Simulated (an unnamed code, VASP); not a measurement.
## TiTe2: VASP beside the unnamed code

One calculation is typed for both programs; each brings its own data sets. How far apart do they land? The cell is taken from a series of runs on this material, whose earlier steps may have relaxed, scaled, displaced or heated it; both programs get it as it stands.

Program: the unnamed code. Level of theory: plane waves, with VASP 6.6.1 beside it; PBE. Results are calculated unless marked as measured.

### Step 1. Starting point

The cell holds 3 atoms: 1 Ti and 2 Te. Its edges and angles: a = 3.679 Å, b = 3.735 Å, c = 30.424 Å, α = 90.0°, β = 90.0°, γ = 119.5°. Vacuum lies along c.

### Step 2. The unnamed code: zone-centre phonons, PBE, pair 1

The unnamed code runs on its PAW soft_1 files.

Second derivatives magnify differences that forces hide, and they need a tight electronic threshold.

input.yaml

```yaml
crystal:
  lattice:
    - [3.6789081462, 0.0, 0.0]
    - [-1.8394540731, 3.2510488906, 0.0]
    - [0.0, 0.0, 30.424]
  atoms:
    - { symbol: Ti, position: [0.0, 0.0, 0.328687878] }
    - { symbol: Te, position: [0.3317039988, 0.6634079976, 0.3865000725] }
    - { symbol: Te, position: [0.6682960012, 0.3365920024, 0.2708756835] }
  periodic: [true, true, false]
kpoints:
  mp_grid: { grid: [12, 12, 1] }
hamiltonian:
  xc: pbe
  pseudopotentials: { kind: paw, paw: { folder: soft_1 } }
scf:
  occupations: { method: methfessel_paxton, width: 0.2 }
output:
  eigenvalues: true
phonons:
  method: dfpt
```

Command:

```console
dft run input.yaml --threads 8 --pin off --max-ram 16384MiB --backend cpu --events-out ev --progress --plain --runs-dir out
```

Numbers of over 12 decimals in the logs are rounded to 6 here.

The program printed:

```text
Warning: crystal.symmetry: narrowed to the stabiliser of the run's FFT grids — unitary ops 4 → 2. A phonons.method: dfpt run fills in the rows of the dynamical matrix that it does not solve by its symmetry operations, which is exact only for operations that map its FFT grids onto themselves: filled in by any other, the frequencies could depend on the order in which like atoms are typed, or, by more than the grids' own error, on where the crystal sits among the grids' points. Excluded: 2 operations. The run can therefore solve more perturbations, solve them on more k-points, or both, and cost more. [rest of the remark cut]
Engine: dft, x86_64-unknown-linux-gnu
Pseudopotentials: kind: paw
Pseudopotential: Ti, paw, valence charge 12, recommended cutoff 420 eV (normal), soft_1/Ti.paw
Pseudopotential: Te, paw, valence charge 16, recommended cutoff 420 eV (normal), soft_1/Te.paw
Functional definition: PBE
  parameter kappa = 0.804
  parameter beta = 0.066725
  exchange = pbe_x(kappa = kappa, mu = beta*pi^2/3)
  correlation = pbe_c(beta = beta)
Crystal: 3 atoms, lattice volume = 363.880 Å³
Basis set: ecut = 420 eV, 7153 PW (Γ), exchange–correlation on 50×50×432 points (8 copies of the dense FFT grid, shifted against one another)
Bands: 27, of which v1, the nominal top of the filled ones, is band 22 counted from 1 (21 counted from 0)
Symmetry: 4 space group operations
k-points: 43 of 144 (irreducible under 2 space group operations, time reversal used)
Non-local potential: Ti, projectors of the file, l = 0: 3, l = 1: 2, l = 2: 3, l = 3: 1
Non-local potential: Te, projectors of the file, l = 0: 2, l = 1: 2, l = 2: 2, l = 3: 1
PAW form: soft (Blöchl's): semilocal exchange-correlation on the pseudo side does not see the compensation charge
PAW one-centre angular grid: Ti, 590 points (default); XC on 64 Gauss nodes
PAW one-centre angular grid: Te, 590 points (default); XC on 64 Gauss nodes
Initial density: superposition of atomic densities (neutral atoms: chi_scale 0, normalization atom)
Initial wavefunctions: pseudopotential atomic-orbital guess
Functional: x = pbe(κ = 0.804, μ = 0.219515), c = pbe(β = 0.066725)
SCF iter   1: F=—  HF=-16462.172768 eV  |F-HF|=—  |Δ(HF+E_count)|=         —  Δρ=1.31e-2  dr2=1.65e0  ethr=3.10e-3  ⟨swp⟩=13.3  Hψ=7799  notcnv=0
preconditioner: auto → LDOS  [metal: Δε(μ)=0.038 eV  Ē_g=6.258 eV  σ=0.200 eV  W_gap=0.16  n_scr=18 (ndim 8)  ℏωp=7.8 eV  f_vac=0.742  D(μ)=1.13/eV (n_scr^D=6)  β→1.0]
SCF iter   2: F=—  HF=-16462.693746 eV  |F-HF|=—  |Δ(HF+E_count)|=   5.21e-1  S|Δr|=    0.00e0  Δρ=1.53e-2  dr2=5.87e0  ethr=3.10e-3  ⟨swp⟩=4.7  Hψ=3214  notcnv=0  recentre
SCF iter   3: F=—  HF=-16461.875207 eV  |F-HF|=—  |Δ(HF+E_count)|=   8.19e-1  S|Δr|=    0.00e0  Δρ=4.92e-3  dr2=2.53e-1  ethr=3.10e-3  ⟨swp⟩=5.1  Hψ=3404  notcnv=0
SCF iter   4: F=—  HF=-16461.846880 eV  |F-HF|=—  |Δ(HF+E_count)|=   2.83e-2  S|Δr|=    0.00e0  Δρ=1.85e-3  dr2=1.72e-2  ethr=5.75e-4  ⟨swp⟩=2.3  Hψ=1879  notcnv=0
SCF iter   5: F=—  HF=-16461.843666 eV  |F-HF|=—  |Δ(HF+E_count)|=   3.21e-3  S|Δr|=    0.00e0  Δρ=2.74e-4  dr2=2.51e-4  ethr=3.91e-5  ⟨swp⟩=3.5  Hψ=2166  notcnv=0
SCF iter   6: F=—  HF=-16461.843825 eV  |F-HF|=—  |Δ(HF+E_count)|=   1.59e-4  S|Δr|=    0.00e0  Δρ=6.18e-5  dr2=9.16e-6  ethr=5.71e-7  ⟨swp⟩=2.9  Hψ=2411  notcnv=0
SCF iter   7: F=—  HF=-16461.843843 eV  |F-HF|=—  |Δ(HF+E_count)|=   1.82e-5  S|Δr|=    0.00e0  Δρ=1.81e-5  dr2=1.67e-6  ethr=2.08e-8  ⟨swp⟩=3.3  Hψ=2629  notcnv=0
SCF iter   8: F=—  HF=-16461.843911 eV  |F-HF|=—  |Δ(HF+E_count)|=   6.75e-5  S|Δr|=    0.00e0  Δρ=3.76e-6  dr2=7.80e-8  ethr=3.80e-9  ⟨swp⟩=3.2  Hψ=2431  notcnv=0
SCF iter   9: F=—  HF=-16461.843911 eV  |F-HF|=—  |Δ(HF+E_count)|=   1.18e-7  S|Δr|=    0.00e0  Δρ=8.72e-7  dr2=3.19e-9  ethr=1.77e-10  ⟨swp⟩=3.1  Hψ=2425  notcnv=0
SCF iter  10: F=—  HF=-16461.843911 eV  |F-HF|=—  |Δ(HF+E_count)|=   5.26e-9  S|Δr|=    0.00e0  Δρ=2.26e-7  dr2=1.68e-10  ethr=7.24e-12  ⟨swp⟩=3.6  Hψ=2566  notcnv=0
SCF iter  11: F=—  HF=-16461.843911 eV  |F-HF|=—  |Δ(HF+E_count)|=   1.13e-9  S|Δr|=    0.00e0  Δρ=7.10e-8  dr2=1.96e-11  ethr=1.00e-12  ⟨swp⟩=3.7  Hψ=2531  notcnv=0
SCF iter  12: F=-16461.843911 eV  HF=-16461.843911 eV  |F-HF|=3.64e-12  |Δ(HF+E_count)|=  8.88e-10  S|Δr|=    0.00e0  Δρ=1.28e-8  dr2=4.93e-13  ethr=1.00e-12  ⟨swp⟩=13.8  Hψ=8234  notcnv=0
SCF 1 converged in 12 iterations: F = -16461.843911 eV  dr2 = 4.93e-13
  greatest PAW one-centre occupation: 0.999 electrons in one spin orbital (limit 2), on the Ti atom at site 0 (counted from 0), in its partial waves of l = 0
DFPT response loops at Γ: preconditioner auto → none (partly filled bands, converged f_vac=0.749); β = 0.50; Broyden in place of MSR1
SCF converged after 12 iterations
Stability not checked: this state was not tested for a lower state beside it, because cold or Methfessel-Paxton smearing, or corrected tetrahedra, fill the levels in a way that the test cannot read (fill_not_monotonic; see scf.lower_state_search)
Free energy (F): -16461.843911 eV
Harris-Foulkes:  -16461.843911 eV  (|F-HF|=3.64e-12)
Internal energy: -16461.848292 eV  (E = F + TS)
E sigma→0 (E₀):  -16461.845006 eV
Entropy (-TS):   0.004381 eV (1.460 meV/atom)
Fermi energy:    -4.791128 eV
--- Per-component energies (eV) ---
  E_band       = -1327.247880
  E_kinetic    = 623.786123
  E_local      = -88803.005578  (includes V_loc(G=0)·N_el)
  E_nonlocal   = 193.324255
  E_hartree    = 43987.303717
  E_xc         = -360.465665
  E_vxc        = -348.499050  (∫ρ·V_xc dr)
  E_paw        = -10385.696452  (= ΣΔE_a)
  E_vpaw       = -967.461248  (= ΣTr[D̂ρ^β])
  E_aug_tail   = 0.000105  (compensation charges beyond the density's cutoff)
  E_ewald      = 38282.905203
  E_smearing   = 0.004381  (= −TS)
  E_closure    = 0.000000  (closes the sum)
  Σ components = -16461.843911   (vs F -16461.843911, Δ=0.00e0)
--- Band table (eV; the first three rows and the last of 43) ---
  k-point 0: bands = [... 18 lower, -6.2507, -6.1242, -4.3767, -4.3343, -4.2985, -3.6336, -3.4592, -1.4157, ... 1 higher]
  k-point 1: bands = [... 18 lower, -6.1124, -5.9640, -4.8609, -4.4944, -4.3817, -3.6146, -3.3377, -1.8814, ... 1 higher]
  k-point 2: bands = [... 18 lower, -6.0976, -6.0481, -5.7689, -4.8331, -4.4780, -3.5443, -3.2205, -2.4910, ... 1 higher]
  k-point 42: bands = [... 18 lower, -7.4399, -7.0872, -7.0829, -6.4825, -3.8968, -3.7134, -3.2668, -2.8394, ... 1 higher]
--- Phonons (Γ-DFPT): 9 representative perturbations + reference, on 43 of 144 k-points (Σ response iterations 45) ---
  ASR residual: 3.456e-5 → 0.000e0 eV/Å²; symmetrization residual: 2.417e-5 eV/Å²
  The last average, over the group as it would stand without the narrowing to the FFT grids, took up to 9.920e-6 eV/Å² of the zone centre's force constants
  ASR residual per site (eV/Å²): 3.46e-5 1.43e-5 1.05e-5
  Γ frequencies (cm⁻¹): 0.00 0.00 0.00 91.90 92.07 135.35 160.61 165.96 267.71
  non-analytic LO–TO correction: not included (Born effective charges unavailable; polar crystals: no LO–TO splitting at Γ)
```

Wall time 27 s (8 threads of AMD EPYC 9B45 (Zen 5), shared host); peak memory 2 GiB.

In the SCF lines HF is the Harris–Foulkes energy and dr2 the Hartree energy of the density residual, in eV; the loop may stop once dr2 is under the threshold and the program's other checks hold. Hψ counts applications of the Hamiltonian.

(Continued in part 2 of 3.)

[Lines on the potential files, build, host, timing and source positions are cut from VASP's logs without a mark.]

[Logs are printed without paths, hosts, clocks, repeated set-up lines and the standing remarks that a program may print on its own settings, such as how far it seeks lower states.]

[Hosts, paths, dates, database ids (printed as entryN), source tags and the programs' standing remarks are cut or masked in the printed files.]

[VASP runs that did not converge can be left out without a line of their own.]
